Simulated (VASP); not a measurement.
# CuI: how numerical settings change the zone-centre modes, part 2 of 2

Aim: test the modes of CuI against the numerical settings. The starting structure is a measured crystal structure from the Crystallography Open Database.

VASP 6.6.1.

Results so far: reference T2 156.7 cm⁻¹.

The database entry behind the starting cell differs from later determinations by our own check (about 0.4 % short), so it need not match the best structure at ambient conditions.

### Step 3. Modes with a 5×5×5 mesh

Level of this step: LDA; plane waves and PAW (I, Cu) (VASP).

Against step 2 the input has a 5×5×5 mesh.

INCAR reads:

```
SYSTEM = CuI
PREC = Accurate
ENCUT = 450
EDIFF = 1E-08
NELM = 100
ISMEAR = 0
SIGMA = 0.03
LREAL = .FALSE.
ALGO = Normal
GGA = CA
NBANDS = 15
LASPH = .TRUE.
LORBIT = 11
LWAVE = .FALSE.
LCHARG = .FALSE.
KPAR = 4
IBRION = 8
LEPSILON = .TRUE.
LPEAD = .TRUE.
ISIF = 2
```

POSCAR reads:

```
CuI
1.0
    0.0000000000      2.9305107775      2.9305107775
    2.9305107775      0.0000000000      2.9305107775
    2.9305107775      2.9305107775      0.0000000000
I Cu
1 1
Direct
    0.0000000000      0.0000000000      0.0000000000
    0.7500000000      0.7500000000      0.7500000000
```

KPOINTS reads:

```
Automatic mesh
0
Gamma
5 5 5
0 0 0
```

PAW data sets: I and Cu (LDA family, release 64).

Started as:

```sh
> mpirun -np 4 vasp_std
```

The log of the run:

```text
[... set-up lines as in an earlier step ...]
 entering main loop
       N       E                     dE             d eps       ncg     rms          rms(c)
DAV:   1     0.932385058743E+02    0.93239E+02   -0.70400E+03   300   0.121E+03
DAV:   2    -0.102424704820E+01   -0.94263E+02   -0.87739E+02   314   0.241E+02
DAV:   3    -0.712696721289E+01   -0.61027E+01   -0.60023E+01   377   0.642E+01
DAV:   4    -0.730633483130E+01   -0.17937E+00   -0.17929E+00   370   0.106E+01
[...]
DAV:  15    -0.698323261323E+01    0.13820E-07   -0.70170E-07   471   0.998E-03    0.630E-03
DAV:  16    -0.698323257074E+01    0.42481E-07   -0.10617E-07   414   0.118E-02    0.171E-03
DAV:  17    -0.698323256771E+01    0.30350E-08   -0.16963E-08   213   0.197E-03
   1 F= -.69832326E+01 E0= -.69832326E+01  d E =-.718968E-24
 Linear response reoptimize wavefunctions to high precision
DAV:   1    -0.698323256725E+01    0.45861E-09   -0.89485E-09   375   0.245E-03
DAV:   2    -0.698323256729E+01   -0.38881E-10   -0.44916E-10   192   0.146E-04
 Linear response to external field (no local field effect), progress :
[...]
RMM:  15    -0.780009582000E-01   -0.19627E-08   -0.41625E-08  1477   0.505E-05    0.209E-06
 first order change of Fermi-energy   0.34079E-03
 force on displaced ion       1 direction 1 :  -3.778   0.000   0.000
 Born effective charge ion    1 direction 1 :  -0.950   0.000   0.000
 Linear response progress:
  Degree of freedom:   2/  2
       N       E                     dE             d eps       ncg     rms          rms(c)
RMM:   1    -0.246746421308E+00   -0.24675E+00   -0.12599E-01  1142   0.512E+00
RMM:   2    -0.246971589242E+00   -0.22517E-03   -0.89082E-03  1113   0.110E+00    0.829E-02
RMM:   3    -0.247332510495E+00   -0.36092E-03   -0.10954E-03  1259   0.267E-01    0.521E-02
RMM:   4    -0.247683732199E+00   -0.35122E-03   -0.10626E-04  1349   0.802E-02    0.596E-03
[...]
RMM:   9    -0.247655253318E+00    0.41575E-06    0.85811E-09  1315   0.471E-04    0.133E-04
RMM:  10    -0.247655224064E+00    0.29254E-07    0.67087E-09  1399   0.196E-04    0.260E-05
RMM:  11    -0.247655221425E+00    0.26396E-08    0.12043E-08  1404   0.100E-04    0.827E-06
 first order change of Fermi-energy  -0.48170E-04
 force on displaced ion       2 direction 1 :  -3.826  -0.000  -0.000
 Born effective charge ion    2 direction 1 :   0.949   0.000   0.000
 Born effective charges drift removed
 Linear response finished
```

Wall time 48 s (4 MPI ranks of AMD EPYC 9R14 (Zen 4), shared host); peak memory 0.75 GiB.

From OUTCAR (step 3):

```text
  Total        0.0268336      0.0268336      0.0268336      0.0000000      0.0000000      0.0000000
  in kB        0.8541400      0.8541400      0.8541400      0.0000000      0.0000000      0.0000000
  external PRESSURE =       0.8541400 kB  Pullay stress =       0.0000000 kB

 POSITION                                       TOTAL-FORCE (eV/Angst)
 -----------------------------------------------------------------------------------
      0.00000      0.00000      0.00000         0.000000      0.000000      0.000000
      4.39577      4.39577      4.39577        -0.000000     -0.000000     -0.000000
 -----------------------------------------------------------------------------------
    total drift:                               -0.000000     -0.000000     -0.000000

 MACROSCOPIC STATIC DIELECTRIC TENSOR (including local field effects in DFT)
 ------------------------------------------------------
           6.382470     0.000000    -0.000000
           0.000000     6.382470     0.000000
          -0.000000     0.000000     6.382470
 ------------------------------------------------------

 MACROSCOPIC STATIC DIELECTRIC TENSOR IONIC CONTRIBUTION
 ------------------------------------------------------
           0.853394    -0.000000    -0.000000
          -0.000000     0.853394    -0.000000
          -0.000000    -0.000000     0.853394
 ------------------------------------------------------

[... 1 part as in an earlier step ...]

[... 1 further part left out ...]
```

With a 5×5×5 mesh the mode is T2 156.4 cm⁻¹, -0.3 cm⁻¹ from the reference.

### Step 4. Modes with a cutoff of 300 eV

Against step 2 the input has ENCUT = 300.

Changes to INCAR since step 3:

```diff
@@ -2,3 +2,3 @@
 PREC = Accurate
-ENCUT = 450
+ENCUT = 300
 EDIFF = 1E-08
```

POSCAR is that of step 3.

KPOINTS reads:

```
Automatic mesh
0
Gamma
10 10 10
0 0 0
```

Started as:

```sh
> mpirun -np 4 vasp_std
```

The log of the run:

```text
[... set-up lines as in an earlier step ...]
 entering main loop
       N       E                     dE             d eps       ncg     rms          rms(c)
DAV:   1     0.759118037500E+02    0.75912E+02   -0.54222E+03  1410   0.839E+02
DAV:   2    -0.335950297189E+01   -0.79271E+02   -0.72789E+02  1494   0.198E+02
DAV:   3    -0.722643863189E+01   -0.38669E+01   -0.38259E+01  1893   0.481E+01
DAV:   4    -0.732609582583E+01   -0.99657E-01   -0.99627E-01  1669   0.782E+00
[...]
DAV:  15    -0.699763622136E+01    0.21769E-06   -0.10086E-06  1960   0.300E-02    0.230E-03
DAV:  16    -0.699763624609E+01   -0.24734E-07   -0.16885E-07  2185   0.385E-03    0.160E-03
DAV:  17    -0.699763624116E+01    0.49349E-08   -0.90266E-09   929   0.352E-03
   1 F= -.69976362E+01 E0= -.69976362E+01  d E =-.618099E-21
 Linear response reoptimize wavefunctions to high precision
DAV:   1    -0.699763624046E+01    0.70099E-09   -0.87389E-09  2148   0.166E-03
DAV:   2    -0.699763624054E+01   -0.79581E-10   -0.82685E-10   915   0.181E-04
 Linear response to external field (no local field effect), progress :
[...]
RMM:  14    -0.776742655144E-01    0.11158E-08    0.17020E-08  9508   0.655E-05    0.136E-05
 first order change of Fermi-energy   0.27088E-03
 force on displaced ion       1 direction 1 :  -3.800  -0.000  -0.000
 Born effective charge ion    1 direction 1 :  -0.955   0.000   0.000
 Linear response progress:
  Degree of freedom:   2/  2
       N       E                     dE             d eps       ncg     rms          rms(c)
RMM:   1    -0.247608410869E+00   -0.24761E+00   -0.12975E-01  7278   0.473E+00
RMM:   2    -0.246974218546E+00    0.63419E-03   -0.75872E-03  7039   0.989E-01    0.894E-02
RMM:   3    -0.247270376115E+00   -0.29616E-03   -0.91745E-04  8098   0.226E-01    0.510E-02
RMM:   4    -0.247559749715E+00   -0.28937E-03   -0.85214E-05  8533   0.700E-02    0.517E-03
[...]
RMM:  12    -0.247575231045E+00   -0.49068E-07    0.12348E-08  9050   0.103E-04    0.545E-06
RMM:  13    -0.247575283059E+00   -0.52014E-07    0.13051E-08  9092   0.857E-05    0.157E-05
RMM:  14    -0.247575292414E+00   -0.93553E-08    0.12377E-08  8955   0.826E-05    0.354E-06
 first order change of Fermi-energy  -0.42569E-04
 force on displaced ion       2 direction 1 :  -3.816  -0.000  -0.000
 Born effective charge ion    2 direction 1 :   0.955   0.000   0.000
 Born effective charges drift removed
 Linear response finished
```

It took 93 s on 4 MPI ranks; peak memory 1.1 GiB; 6.2 min of CPU time.

From OUTCAR (step 4):

```text
  Total       -0.1495321     -0.1495321     -0.1495321     -0.0000000      0.0000000      0.0000000
  in kB       -4.7597612     -4.7597612     -4.7597612     -0.0000000      0.0000000      0.0000000
  external PRESSURE =      -4.7597612 kB  Pullay stress =       0.0000000 kB

 POSITION                                       TOTAL-FORCE (eV/Angst)
 -----------------------------------------------------------------------------------
      0.00000      0.00000      0.00000         0.000000      0.000000      0.000000
      4.39577      4.39577      4.39577        -0.000000     -0.000000     -0.000000
 -----------------------------------------------------------------------------------
    total drift:                               -0.000003     -0.000003     -0.000003

 MACROSCOPIC STATIC DIELECTRIC TENSOR (including local field effects in DFT)
 ------------------------------------------------------
           6.684338    -0.000000    -0.000000
           0.000000     6.684338     0.000000
           0.000000     0.000000     6.684338
 ------------------------------------------------------

 MACROSCOPIC STATIC DIELECTRIC TENSOR IONIC CONTRIBUTION
 ------------------------------------------------------
           0.861287     0.000000    -0.000000
           0.000000     0.861287    -0.000000
          -0.000000    -0.000000     0.861287
 ------------------------------------------------------

[... 1 part as in an earlier step ...]

[... 1 further part left out ...]
```

With a cutoff of 300 eV the mode is T2 156.4 cm⁻¹, -0.3 cm⁻¹ from the reference.

### Step 5. Modes with a 12×12×12 mesh

Against step 2 the input has a 12×12×12 mesh.

Changes to INCAR since step 4:

```diff
@@ -2,3 +2,3 @@
 PREC = Accurate
-ENCUT = 300
+ENCUT = 450
 EDIFF = 1E-08
```

POSCAR is that of step 4.

KPOINTS reads:

```
Automatic mesh
0
Gamma
12 12 12
0 0 0
```

Started as:

```sh
> mpirun -np 4 vasp_std
```

The log of the run:

```text
[... set-up lines as in an earlier step ...]
 entering main loop
       N       E                     dE             d eps       ncg     rms          rms(c)
DAV:   1     0.890994770515E+02    0.89099E+02   -0.68937E+03  2160   0.116E+03
DAV:   2    -0.171318581559E+01   -0.90813E+02   -0.83493E+02  2244   0.231E+02
DAV:   3    -0.717381760040E+01   -0.54606E+01   -0.53813E+01  2909   0.611E+01
DAV:   4    -0.732236451457E+01   -0.14855E+00   -0.14849E+00  2473   0.960E+00
[...]
DAV:  15    -0.699624754220E+01    0.20974E-06   -0.10329E-06  3110   0.314E-02    0.154E-03
DAV:  16    -0.699624756147E+01   -0.19262E-07   -0.14183E-07  3282   0.400E-03    0.156E-03
DAV:  17    -0.699624755411E+01    0.73603E-08   -0.10909E-08  1518   0.406E-03
   1 F= -.69962476E+01 E0= -.69962476E+01  d E =-.189828E-12
 Linear response reoptimize wavefunctions to high precision
DAV:   1    -0.699624755381E+01    0.29377E-09   -0.79483E-09  3203   0.146E-03
DAV:   2    -0.699624755386E+01   -0.50022E-10   -0.59732E-10  1444   0.164E-04
 Linear response to external field (no local field effect), progress :
[...]
RMM:  15    -0.779226479361E-01   -0.25981E-08   -0.69971E-08 14062   0.437E-05    0.237E-06
 first order change of Fermi-energy   0.13741E-03
 force on displaced ion       1 direction 1 :  -3.791   0.000   0.000
 Born effective charge ion    1 direction 1 :  -0.955   0.000   0.000
 Linear response progress:
  Degree of freedom:   2/  2
       N       E                     dE             d eps       ncg     rms          rms(c)
RMM:   1    -0.246917159651E+00   -0.24692E+00   -0.12768E-01 11916   0.512E+00
RMM:   2    -0.246962496295E+00   -0.45337E-04   -0.83325E-03 11615   0.108E+00    0.868E-02
RMM:   3    -0.247314220719E+00   -0.35172E-03   -0.10722E-03 13217   0.261E-01    0.517E-02
RMM:   4    -0.247638295212E+00   -0.32407E-03   -0.10059E-04 13969   0.791E-02    0.499E-03
[...]
RMM:  12    -0.247630251532E+00   -0.80503E-07    0.30345E-10 14113   0.658E-05    0.128E-05
RMM:  13    -0.247630281833E+00   -0.30302E-07    0.38647E-10 14359   0.541E-05    0.111E-05
RMM:  14    -0.247630275683E+00    0.61507E-08    0.57003E-10 14465   0.499E-05    0.534E-06
 first order change of Fermi-energy   0.90166E-04
 force on displaced ion       2 direction 1 :  -3.838  -0.000  -0.000
 Born effective charge ion    2 direction 1 :   0.955   0.000   0.000
 Born effective charges drift removed
 Linear response finished
```

The job ended after 4.6 min (4 MPI ranks; peak memory 2.4 GiB; 18 min of CPU time).

Parts of OUTCAR (step 5):

```text
  Total       -0.0054447     -0.0054447     -0.0054447      0.0000000     -0.0000000      0.0000000
  in kB       -0.1733095     -0.1733095     -0.1733095      0.0000000     -0.0000000      0.0000000
  external PRESSURE =      -0.1733095 kB  Pullay stress =       0.0000000 kB

 MACROSCOPIC STATIC DIELECTRIC TENSOR (including local field effects in DFT)
 ------------------------------------------------------
           6.702555    -0.000000     0.000000
           0.000000     6.702555     0.000000
          -0.000000    -0.000000     6.702555
 ------------------------------------------------------

 MACROSCOPIC STATIC DIELECTRIC TENSOR IONIC CONTRIBUTION
 ------------------------------------------------------
           0.859441    -0.000000    -0.000000
          -0.000000     0.859441    -0.000000
          -0.000000    -0.000000     0.859441
 ------------------------------------------------------

[... 2 parts as in an earlier step ...]

[... 1 further part left out ...]
```

With a 12×12×12 mesh the mode is T2 156.7 cm⁻¹, as with the reference.

### Step 6. Modes with finite displacements

Against step 2 the input has IBRION = 6, NFREE = 2, POTIM = 0.015, no LEPSILON and no LPEAD (also changed: NSW).

Changes to INCAR since step 5:

```diff
@@ -16,5 +16,6 @@
 KPAR = 4
-IBRION = 8
-LEPSILON = .TRUE.
-LPEAD = .TRUE.
+IBRION = 6
+NFREE = 2
+POTIM = 0.015
+NSW = 1
 ISIF = 2
```

POSCAR is that of step 5.

KPOINTS reads:

```
Automatic mesh
0
Gamma
10 10 10
0 0 0
```

Started as:

```sh
> mpirun -np 4 vasp_std
```

The log of the run:

```text
[... set-up lines as in an earlier step ...]
 entering main loop
       N       E                     dE             d eps       ncg     rms          rms(c)
[... 18 cycles as in an earlier step ...]
   1 F= -.69962411E+01 E0= -.69962411E+01  d E =-.800098E-21
[...]
2 F= -.69958149E+01 E0= -.69958149E+01  d E =-.744800E-21
[...]
3 F= -.69958149E+01 E0= -.69958149E+01  d E =-.758112E-21
[...]
4 F= -.69958155E+01 E0= -.69958155E+01  d E =-.765745E-21
[...]
5 F= -.69958155E+01 E0= -.69958155E+01  d E =-.764419E-21
 Finite differences progress:
  Degree of freedom:   2/  2
  Displacement:        2/  2
  Total:               4/  4
```

Run time: 60 s. Hardware: 4 MPI ranks; peak memory 1.1 GiB; 3.7 min of CPU time.

Parts of OUTCAR (step 6):

```text
  Total       -0.0041523     -0.0027671     -0.0027671      0.0000000     -0.0783323      0.0000000
  in kB       -0.1321707     -0.0880799     -0.0880799      0.0000000     -2.4933971      0.0000000
  external PRESSURE =      -0.1027768 kB  Pullay stress =       0.0000000 kB

 POSITION                                       TOTAL-FORCE (eV/Angst)
 -----------------------------------------------------------------------------------
      0.00000      0.00000      0.00000        -0.056613      0.000000      0.000000
      4.38077      4.39577      4.39577         0.056613      0.000000      0.000000
 -----------------------------------------------------------------------------------
    total drift:                               -0.000648     -0.000002     -0.000002

  FREE ENERGIE OF THE ION-ELECTRON SYSTEM (eV)
  ---------------------------------------------------
  free  energy   TOTEN  =        -6.9958154557 eV

  energy  without entropy=       -6.9958154557  energy(sigma->0) =       -6.99581546

[... 2 parts as in an earlier step ...]

[... 1 further part left out ...]
[key lines of the parts left out:]
E-fermi :   5.5380
```

The last energy, forces and stress in OUTCAR belong to the last displaced cell, not to that of POSCAR.

With finite displacements the mode is T2 155.8 cm⁻¹, -0.9 cm⁻¹ from the reference.

### Step 7. Comparison

```csv
run,T2,method,core minutes
reference,156.7,perturbation theory,15.7
a 5×5×5 mesh,156.4,perturbation theory,3.2
a cutoff of 300 eV,156.4,perturbation theory,6.2
a 12×12×12 mesh,156.7,perturbation theory,18.3
finite displacements,155.8,finite displacements,4.0
```

Modes are in cm⁻¹, degenerate ones as one, matched between runs by symmetry and order. A number in brackets counts the listed modes of one symmetry from the lowest. The symmetry labels come from an automatic analysis and can be wrong where levels nearly coincide. Core minutes are wall time times ranks of the run shown, on a shared host.

### Step 8. Outcome

* T2, reference: 156.7 cm⁻¹
* T2, a 5×5×5 mesh: 156.4 cm⁻¹
* T2, a cutoff of 300 eV: 156.4 cm⁻¹
* T2, a 12×12×12 mesh: 156.7 cm⁻¹
* T2, finite displacements: 155.8 cm⁻¹

**Reading.** The largest change comes with finite displacements: -0.9 cm⁻¹ in T2. On finer settings the modes change by less than 0.1 cm⁻¹ with a 12×12×12 mesh. Other changes move the modes by more: -0.3 cm⁻¹ in T2 with a 5×5×5 mesh, -0.3 cm⁻¹ in T2 with a cutoff of 300 eV and -0.9 cm⁻¹ in T2 with finite displacements. The dielectric constants and Born charges in the logs aren't compared here; at a small gap they can be far off, and in a run without a gap they mean nothing. The frequencies are harmonic, and the splitting of polar modes by their long-range field is left out. Further runs on this material are not shown.

### Correction: too coarse a k mesh for the dielectric tensor

The dielectric tensor of the phonon run in step 3 comes from a 5×5×5 mesh. It converges far more slowly with the k mesh than the energy does, because the transitions with the least energy weigh most and often lie in a small part of the zone. VASP doesn't warn of that, so only denser meshes can show it.

The rerun has a denser mesh (without the modes, to save time). Changes to INCAR:

```diff
-IBRION = 8
```

KPOINTS:

```
Automatic mesh
0
Gamma
10 10 10
0 0 0
```

VASP rounds the bands to 16 for these ranks. The runs side by side:

| run | k mesh | ε∞ xx | wall time |
| --- | --- | --- | --- |
| first run | 5×5×5 | 6.382 | 48 s |
| the same again | 5×5×5 | 6.382 | 23 s |
| test | 8×8×8 | 6.634 | 25 s |
| rerun | 10×10×10 | 6.683 | 40 s |

The last two rows agree within 0.049 in ε∞, so these results are converged in this setting to about that. The first run was on 4 MPI ranks of AMD EPYC 9R14 (Zen 4), shared host. The new runs used another build of VASP 6.6.1, on 16 MPI ranks of AMD EPYC (Zen 4) in a virtual machine, shared host.

The same test was made on these other runs of the study:

| run | quantity | first | rerun | wall time, on various hosts |
| --- | --- | --- | --- | --- |
| LDA phonon run, 10×10×10 mesh (step 4), rerun on 20×20×20 | ε∞ xx | 6.684 | 6.720 | 93 s (4 ranks) → 3 min (4 ranks) |
| LDA phonon run, 12×12×12 mesh (step 5), rerun on 24×24×24 | ε∞ xx | 6.703 | 6.719 | 4.6 min (4 ranks) → 9 min (8 ranks) |

ε∞ xx goes from 6.382 to 6.683 (+4.7 %). The new values replace the first ones. Whatever else rests on the first run is still printed as it gave it, and may be off too.

[Lines on the potential files, build, host, timing and source positions are cut from VASP's logs without a mark.]

[Logs are printed without paths, hosts, clocks, repeated set-up lines and the standing remarks that a program may print on its own settings, such as how far it seeks lower states.]

[Hosts, paths, dates, database ids (printed as entryN), source tags and the programs' standing remarks are cut or masked in the printed files.]
